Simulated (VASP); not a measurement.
Crystal: GdO.

```
CELL_PARAMETERS angstrom
0.00000 2.70000 2.70000
2.70000 0.00000 2.70000
2.70000 2.70000 0.00000
ATOMIC_POSITIONS crystal
Gd 0.00000 0.00000 0.00000
O 0.25000 0.25000 0.25000
```

The cell comes from a database or a generator and needn't be the stable form of this composition.

Base run:

```yaml
Program: VASP 6.6.1
Functional: PBEsol
Potentials_or_basis: VASP PAW PBE potentials, recommended, but 4f in the valence
Cutoff: 520 eV
k_mesh: 6 × 6 × 6
Occupations: gaussian, width 0.05 eV
Spin: collinear spin, ferromagnetic start
Starting_moments: "[7.0, 0.0] μB"
Fixed_moment: 2 μB
Hubbard_terms: Gd f U = 4 eV
```

Its results: pressure -3.2 GPa; net moment 2.00 μB per cell; site moments Gd +1.37; O -0.02 μB.

Problem. The run is repeated on the same cell with these changes: spin from collinear spin, ferromagnetic start to collinear spin, zero start; fixed moment from 2 μB to none. What comes out?

Solution. Pressure -3.9 GPa; net moment -7.86 μB per cell; site moments Gd -7.06; O +0.01 μB.

Several settings changed at once, so the effect can't be laid on one alone.

Caveats: the PAW data sets were made with another functional, which shifts forces and pressure a little; moment held away from its start (some runs); the total moment is fixed, so each spin has its own Fermi level (some runs).

Of two timed runs behind this (PBEsol+U single point; inputs of 2 atoms), the shorter needed 83 s of wall time and the longer 2.2 min, on one MPI rank of Intel Xeon Platinum 8375C (Ice Lake). Launch command: `mpirun -np 1 vasp_std > vasp.out`. The hosts were shared with other jobs.

A closer look at the VASP input:

The output of one of the VASP runs behind these results (GdO, PBEsol+U, 6×6×6 mesh) holds a warning:

```
Your highest band is occupied at some k-points! Unless you are
performing a calculation for an insulator or semiconductor, without
unoccupied bands, you have included TOO FEW BANDS!! Please increase
the parameter NBANDS in file INCAR to ensure that the highest band
is unoccupied at all k-points. It is always recommended to include
a few unoccupied bands to accelerate the convergence of
molecular-dynamics runs (even for insulators or semiconductors),
since the presence of unoccupied bands improves wavefunction
prediction and helps to suppress 'band-crossings'.
```

With 16 bands the highest one wasn't always empty. A run without an empty band can't tell whether further states should be occupied, and if they should, its results are off.

The run was repeated with this line in the INCAR, all else as before:

```
NBANDS = 23
```

The warning no longer appears.

|  | first run | second run |
| --- | --- | --- |
| energy per atom, σ → 0 (eV) | -11.2002 | -6.4336 |
| size of the cell's net moment (μB) | 7.86 | 0.00 |

With the change the energy per atom rises by 4.7666 eV and the net moment falls by 7.86 μB. The two runs also end with different moments, so these changes include that of the magnetic state. The second has the higher free energy, so it isn't the ground state, and its values don't replace the first's.

Both runs used VASP 6.6.1, the later one in a build with local bug fixes that don't change this comparison. The second took 35 s on one core of an Intel Xeon 6975P-C, on a shared host.
